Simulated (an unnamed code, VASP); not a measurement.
## Cross-check of CO2 between VASP and the unnamed code

Wanted: the spread between two codes on one cell, functional and k mesh. The cell is taken from a series of runs on this material, whose earlier steps may have relaxed, scaled, displaced or heated it; both programs get it as it stands.

Program: the unnamed code. Level of theory: plane waves, with VASP 6.6.1 beside it; G0W0 gap at PBE0 form with 20 % exact exchange. Results are calculated unless marked as measured.

## 1. The starting structure

It takes space group Pa-3 (No. 205, cubic). Conventional cell: a = 5.497 Å, b = 5.497 Å, c = 5.497 Å, α = 90.00°, β = 90.00°, γ = 90.00°. C has 2 O at 1.17 Å nearest. Nearest to O lie 1 C at 1.17 Å. Farther neighbours and most contacts between anions are not listed.

Structure file:

```cif
data_structure
_symmetry_space_group_name_H-M 'Pa-3'
_symmetry_Int_Tables_number 205
_cell_length_a 5.4971
_cell_length_b 5.4971
_cell_length_c 5.4971
_cell_angle_alpha 90.000
_cell_angle_beta 90.000
_cell_angle_gamma 90.000
_cell_volume 166.11
loop_
_atom_site_label
_atom_site_type_symbol
_atom_site_symmetry_multiplicity
_atom_site_Wyckoff_symbol
_atom_site_fract_x
_atom_site_fract_y
_atom_site_fract_z
_atom_site_occupancy
C1 C 4 a 0.00000 0.00000 0.00000 1
O1 O 8 c 0.12254 0.12254 0.12254 1
```

## 2. VASP: G0W0 gap, PBE0 form with 20 % exact exchange

Quasiparticle shifts depend on high empty states and on the cores, so they are the hardest test of two PAW sets.

Lines of VASP's logs that name or quote its potential files are left out.

The run reads the wave functions of an earlier VASP run, which isn't shown here.

INCAR reads:

```
SYSTEM = CO2
PREC = Accurate
ENCUT = 440
ISMEAR = 0
SIGMA = 0.01
LREAL = .FALSE.
LHFCALC = .TRUE.
AEXX = 0.25
GGA = PE
LASPH = .TRUE.
NBANDS = 724
PRECFOCK = Fast
ALGO = EVGW0
NELMGW = 1
ENCUTGW = 150
NOMEGA = 64
NBANDSGW = 40
LWAVE = .FALSE.
LCHARG = .FALSE.
```

POSCAR reads:

```
CO2
1.0
    5.4970732800      0.0000000000      0.0000000000
    0.0000000000      5.4970732800      0.0000000000
    0.0000000000      0.0000000000      5.4970732800
C O
4 8
Direct
    0.0000000000      0.0000000000      0.0000000000
    0.5000000000      0.0000000000      0.5000000000
    0.5000000000      0.5000000000      0.0000000000
    0.0000000000      0.5000000000      0.5000000000
    0.1225369800      0.1225369800      0.1225369800
    0.3774630200      0.8774630200      0.6225369800
    0.6225369800      0.3774630200      0.8774630200
    0.8774630200      0.6225369800      0.3774630200
    0.8774630200      0.8774630200      0.8774630200
    0.6225369800      0.1225369800      0.3774630200
    0.3774630200      0.6225369800      0.1225369800
    0.1225369800      0.3774630200      0.6225369800
```

KPOINTS reads:

```
Automatic mesh
0
Gamma
2 2 2
0 0 0
```

The projector-augmented-wave data sets are C_GW and O_GW (PBE family, release 64).

Run with:

```
> export OMP_NUM_THREADS=3
> mpirun -np 1 vasp_std
```

Numbers of over 12 decimals in the logs are rounded to 6 here.

Log:

```text
[banner, memory and clock lines left out]
running    1 mpi-ranks, on    1 nodes
 distrk:  each k-point on    1 cores,    1 groups
 distr:  one band on    1 cores,    1 groups
 Offloading initialized ...    1 GPUs detected
 POSCAR found type information on POSCAR C O
 POSCAR found :  2 types and      12 ions
|                                                                             |
|           W    W    AA    RRRRR   N    N  II  N    N   GGGG   !!!           |
|           W    W   A  A   R    R  NN   N  II  NN   N  G    G  !!!           |
|           W    W  A    A  R    R  N N  N  II  N N  N  G       !!!           |
|           W WW W  AAAAAA  RRRRR   N  N N  II  N  N N  G  GGG   !            |
|           WW  WW  A    A  R   R   N   NN  II  N   NN  G    G                |
|           W    W  A    A  R    R  N    N  II  N    N   GGGG   !!!           |
|                                                                             |
|     The default for ENCUTGWSOFT is different in this version of VASP.       |
|     please manually set ENCUTGWSOFT =150 in the INCAR file.                 |
|                                                                             |

 LDA part: xc-table for (Slater+PW92), standard interpolation
 found WAVECAR, reading the header
 POSCAR, INCAR and KPOINTS ok, starting setup
 FFT: planning ... GRIDC
 FFT: planning ... GRID_SOFT
 FFT: planning ... GRID
 reading WAVECAR
 the WAVECAR file was read successfully
 initial charge from wavefunction

 The Fermi energy was updated, please check that it is located mid-gap
 values below the HOMO (VB) or above the LUMO (CB) will cause erroneous energies
 E-fermi :  -0.2221

 calculate exact exchange contribution
 the WAVEDER file was read successfully
energies w=
    0.000    0.000    0.585    0.000    1.168    0.000    1.749    0.000
    2.326    0.000    2.898    0.000    3.465    0.000    4.025    0.000
    4.578    0.000    5.124    0.000    5.662    0.000    6.193    0.000
    6.716    0.000    7.232    0.000    7.743    0.000    8.247    0.000
    8.745    0.000    9.240    0.000    9.730    0.000   10.218    0.000
   10.703    0.000   11.188    0.000   11.673    0.000   12.159    0.000
   12.648    0.000   13.140    0.000   13.638    0.000   14.141    0.000
   14.653    0.000   15.174    0.000   15.707    0.000   16.253    0.000
   16.814    0.000   17.392    0.000   17.992    0.000   18.614    0.000
   19.263    0.000   19.942    0.000   20.655    0.000   21.407    0.000
   22.204    0.000   23.052    0.000   23.959    0.000   24.933    0.000
   25.986    0.000   27.129    0.000   28.377    0.000   29.750    0.000
   31.270    0.000   32.966    0.000   34.872    0.000   37.033    0.000
   39.510    0.000   42.378    0.000   45.742    0.000   49.745    0.000
   54.589    0.000   60.570    0.000   68.139    0.000   78.016    0.000
   91.432    0.000  110.676    0.000  140.541    0.000  193.038    0.000
 responsefunction array rank=     739
 LDA part: xc-table for (Slater+PW92), standard interpolation

 allocating  64 responsefunctions rank=   739
 shmem allocating  64 responsefunctions rank=   739
 response function shared by NCSHMEM nodes    1
 Doing            64  frequencies on each core in blocks of            64
NQ=   1    0.0000    0.0000    0.0000,
|.........|.........|.........|.........|.........|.........|.........|.........
 performed        585000 updates of chi_q(r,r)
 total number of BLAS operations       2560.15 Gflops
NQ=   2    0.5000    0.0000    0.0000,
|.........|.........|.........|.........|.........|.........|.........|.........
 performed       1402000 updates of chi_q(r,r)
 total number of BLAS operations       5602.67 Gflops
NQ=   3    0.5000    0.5000    0.0000,
|.........|.........|.........|.........|.........|.........|.........|.........
 performed       2219000 updates of chi_q(r,r)
 total number of BLAS operations       8627.37 Gflops
NQ=   4    0.5000    0.5000    0.5000,
|.........|.........|.........|.........|.........|.........|.........|.........
 performed       2804000 updates of chi_q(r,r)
 total number of BLAS operations      10744.34 Gflops
 resolving degeneracies of screened two electron integrals

 calculate QP shifts <psi_nk| G(iteration)W_0 |psi_nk>: iteration 1
 entering main loop
```

From OUTCAR (step 2):

```text
ion  position               nearest neighbor table
   1  0.000  0.000  0.000-   5 1.17   9 1.17
   2  0.500  0.000  0.500-   6 1.17  10 1.17
   3  0.500  0.500  0.000-   7 1.17  11 1.17
   4  0.000  0.500  0.500-   8 1.17  12 1.17
   5  0.123  0.123  0.123-   1 1.17
   6  0.377  0.877  0.623-   2 1.17
   7  0.623  0.377  0.877-   3 1.17
   8  0.877  0.623  0.377-   4 1.17
   9  0.877  0.877  0.877-   1 1.17
  10  0.623  0.123  0.377-   2 1.17
  11  0.377  0.623  0.123-   3 1.17
  12  0.123  0.377  0.623-   4 1.17

  LATTYP: Found a simple cubic cell.
 ALAT       =     5.4970732800

 Subroutine GETGRP returns: Found 24 space group operations
 (whereof  6 operations were pure point group operations)

The static configuration has the point symmetry S_6 .
 The point group associated with its full space group is T_h .

 Found      4 irreducible k-points:

   k-points           NKPTS =      4   k-points in BZ     NKDIM =      8   number of bands    NBANDS=    724

   dimension x,y,z NGX =    40 NGY =   40 NGZ =   40
   dimension x,y,z NGXF=    80 NGYF=   80 NGZF=   80

   ENCUT  =  440.0 eV  32.34 Ry    5.69 a.u.   9.40  9.40  9.40*2*pi/ulx,y,z

   NELECT =      64.0000    total number of electrons

  energy-cutoff  :      440.00
  volume of cell :      166.11
      direct lattice vectors                 reciprocal lattice vectors
     5.497073280  0.000000000  0.000000000     0.181914984  0.000000000  0.000000000
     0.000000000  5.497073280  0.000000000     0.000000000  0.181914984  0.000000000
     0.000000000  0.000000000  5.497073280     0.000000000  0.000000000  0.181914984

 k-points in reciprocal lattice and weights: Automatic mesh
   0.00000000  0.00000000  0.00000000       0.125
   0.50000000  0.00000000  0.00000000       0.375
   0.50000000  0.50000000  0.00000000       0.375
   0.50000000  0.50000000  0.50000000       0.125

 E-fermi :  -0.2221

 QP shifts <psi_nk| G(iteration)W_0 |psi_nk>: iteration 1
 for sc-GW calculations column KS-energies equals QP-energies in previous step
 and V_xc(KS)=  KS-energies - (<T + V_ion + V_H > + <T+V_H+V_ion>^1  + <V_x>^1)
 k-point   1 :       0.0000    0.0000    0.0000
  band No.  KS-energies  QP-energies   sigma(KS)   V_xc(KS)     V^pw_x(r,r')   Z            occupation Imag(sigma)
    ...
     29      -5.1711      -6.2678     -22.3089     -21.0144     -24.8141       0.8473       2.0000       0.0391
     30      -5.1711      -6.2678     -22.3089     -21.0144     -24.8141       0.8473       2.0000       0.0391
     31      -4.9307      -5.9837     -22.6127     -21.3691     -25.1113       0.8467       2.0000       0.0397
     32      -4.9307      -5.9837     -22.6127     -21.3691     -25.1113       0.8467       2.0000       0.0397
     33       4.4865       5.4044      -8.0057      -9.0271      -5.1911       0.8987       0.0000      -0.0321
     34       5.8574       8.0188     -12.0477     -14.5057      -9.4541       0.8793       0.0000      -0.0376
     35       5.8574       8.0188     -12.0477     -14.5057      -9.4541       0.8793       0.0000      -0.0376
     36       5.8574       8.0188     -12.0477     -14.5057      -9.4541       0.8793       0.0000      -0.0376
    ...

 k-point   2 :       0.5000    0.0000    0.0000
  band No.  KS-energies  QP-energies   sigma(KS)   V_xc(KS)     V^pw_x(r,r')   Z            occupation Imag(sigma)
    ...
     29      -5.2985      -6.4133     -22.1792     -20.8631     -24.6957       0.8470       2.0000       0.0392
     30      -5.2985      -6.4133     -22.1792     -20.8631     -24.6957       0.8470       2.0000       0.0392
     31      -5.0215      -6.0890     -22.5202     -21.2622     -25.0253       0.8486       2.0000       0.0399
     32      -5.0215      -6.0890     -22.5202     -21.2622     -25.0253       0.8486       2.0000       0.0399
     33       5.7724       7.8023     -11.4663     -13.7686      -8.7922       0.8817       0.0000      -0.0370
     34       5.7724       7.8023     -11.4663     -13.7686      -8.7922       0.8817       0.0000      -0.0370
     35       6.0195       7.7119     -10.2781     -12.1860      -7.4158       0.8870       0.0000      -0.0372
     36       6.0195       7.7119     -10.2781     -12.1860      -7.4158       0.8870       0.0000      -0.0372
    ...

 k-point   3 :       0.5000    0.5000    0.0000
  band No.  KS-energies  QP-energies   sigma(KS)   V_xc(KS)     V^pw_x(r,r')   Z            occupation Imag(sigma)
    ...
     29      -5.2651      -6.3731     -22.2174     -20.9094     -24.7347       0.8472       2.0000       0.0395
     30      -5.2651      -6.3731     -22.2174     -20.9094     -24.7347       0.8472       2.0000       0.0395
     31      -5.2651      -6.3731     -22.2174     -20.9094     -24.7347       0.8472       2.0000       0.0395
     32      -5.2651      -6.3731     -22.2174     -20.9094     -24.7347       0.8472       2.0000       0.0395
     33       5.7622       7.7415     -11.3076     -13.5514      -8.6278       0.8821       0.0000      -0.0367
     34       5.7622       7.7415     -11.3076     -13.5514      -8.6278       0.8821       0.0000      -0.0367
     35       5.7622       7.7415     -11.3076     -13.5514      -8.6278       0.8821       0.0000      -0.0367
     36       5.7622       7.7415     -11.3076     -13.5514      -8.6278       0.8821       0.0000      -0.0367
    ...

 k-point   4 :       0.5000    0.5000    0.5000
  band No.  KS-energies  QP-energies   sigma(KS)   V_xc(KS)     V^pw_x(r,r')   Z            occupation Imag(sigma)
    ...
     29      -5.3152      -6.4382     -22.0829     -20.7578     -24.5877       0.8475       2.0000       0.0390
     30      -5.3152      -6.4382     -22.0829     -20.7578     -24.5877       0.8475       2.0000       0.0390
     31      -5.3152      -6.4382     -22.0829     -20.7578     -24.5877       0.8475       2.0000       0.0390
     32      -5.3152      -6.4382     -22.0829     -20.7578     -24.5877       0.8475       2.0000       0.0390
     33       5.7732       7.9135     -11.9511     -14.3842      -9.3621       0.8797       0.0000      -0.0370
     34       5.7732       7.9135     -11.9511     -14.3842      -9.3621       0.8797       0.0000      -0.0370
     35       5.7732       7.9135     -11.9511     -14.3842      -9.3621       0.8797       0.0000      -0.0370
     36       5.7732       7.9135     -11.9511     -14.3842      -9.3621       0.8797       0.0000      -0.0370
    ...
```

## Correction: the share of exact exchange, and the frequency grid

The two programs did not start from the same functional. The comparison was meant to have 20 % exact exchange, as the headings say and as the unnamed code was given, but the INCAR of VASP's run of step 2 has AEXX = 0.25. That is a valid input, so VASP had no reason to object, and the first comparison says nothing about the programs. The ground state, the empty bands and the GW step all have to be run again with the right share.

The frequency grid is coarse too. The input set NOMEGA = 64 and nothing else about the grid, which reaches 193 eV with a spacing of 0.49 eV near 10 eV. Unless CSHIFT is set, fewer frequencies also mean a wider broadening of the response, and a wide broadening shifts the quasiparticle levels.

The rerun takes more frequencies, sets the end of the grid's dense part (OMEGAMAX), and fixes CSHIFT so that grid and broadening can be tested one at a time. After a fresh ground state and empty bands, the GW step runs with these changes:

```diff
-AEXX = 0.25
+AEXX = 0.2
-NBANDS = 724
+NBANDS = 725
-NOMEGA = 64
+NOMEGA = 384
+MAXMEM = 1400
+OMEGAMAX = 30
+CSHIFT = 0.2
```

MAXMEM only caps each rank's memory. NBANDS is rounded up to a multiple of the ranks. Started by `mpirun -np 29 vasp_std`, it gives these band edges in OUTCAR:

```text
 k-point   1 :       0.0000    0.0000    0.0000
  band No.  KS-energies  QP-energies   sigma(KS)   V_xc(KS)     V^pw_x(r,r')   Z            occupation Imag(sigma)
    ...
     32      -4.5933      -5.8890     -22.5700     -21.0391     -25.1041       0.8463       2.0000       0.0078
     33       4.3062       5.3485      -8.1261      -9.2880      -5.2583       0.8970       0.0000      -0.0220
```

The series that tests it:

| run | NOMEGA | OMEGAMAX (eV) | CSHIFT (eV) | spacing near 10 eV (eV) | gap (eV) |
| --- | --- | --- | --- | --- | --- |
| first run | 64 | default | default | 0.49 | 11.388 |
| with AEXX mended | 64 | default | default | 0.58 | 11.229 |
| test | 192 | 30 | 0.4 | 0.30 | 11.235 |
| test | 192 | 30 | 0.2 | 0.30 | 11.245 |
| rerun | 384 | 30 | 0.2 | 0.15 | 11.238 |

Doubling the grid from 192 to 384 points moves the gap by 8 meV. Halving the broadening from 0.4 to 0.2 eV moves it by 10 meV. So the frequency integration is now good to about 0.02 eV. Differences are taken before rounding. The first run was on 1 × NVIDIA H100 80GB HBM3 (shared with other runs) with 1 MPI rank × 3 threads of AMD EPYC 7R13 (Zen 3), shared host. The new runs used another build of VASP 6.6.1, on 29 MPI ranks of AMD EPYC (Zen 3) in a virtual machine, shared host.

The quasiparticle gap on this mesh is 11.24 eV, not 11.39 eV: the first set-up put it 0.15 eV (1 %) too high. Convergence in the bands, the response cutoff and the k mesh is a separate matter, which this test doesn't settle.

(Continued in part 2 of 2.)

[Lines on the potential files, build, host, timing and source positions are cut from VASP's logs without a mark.]

[Logs are printed without paths, hosts, clocks, repeated set-up lines and the standing remarks that a program may print on its own settings, such as how far it seeks lower states.]

[Hosts, paths, dates, database ids (printed as entryN), source tags and the programs' standing remarks are cut or masked in the printed files.]
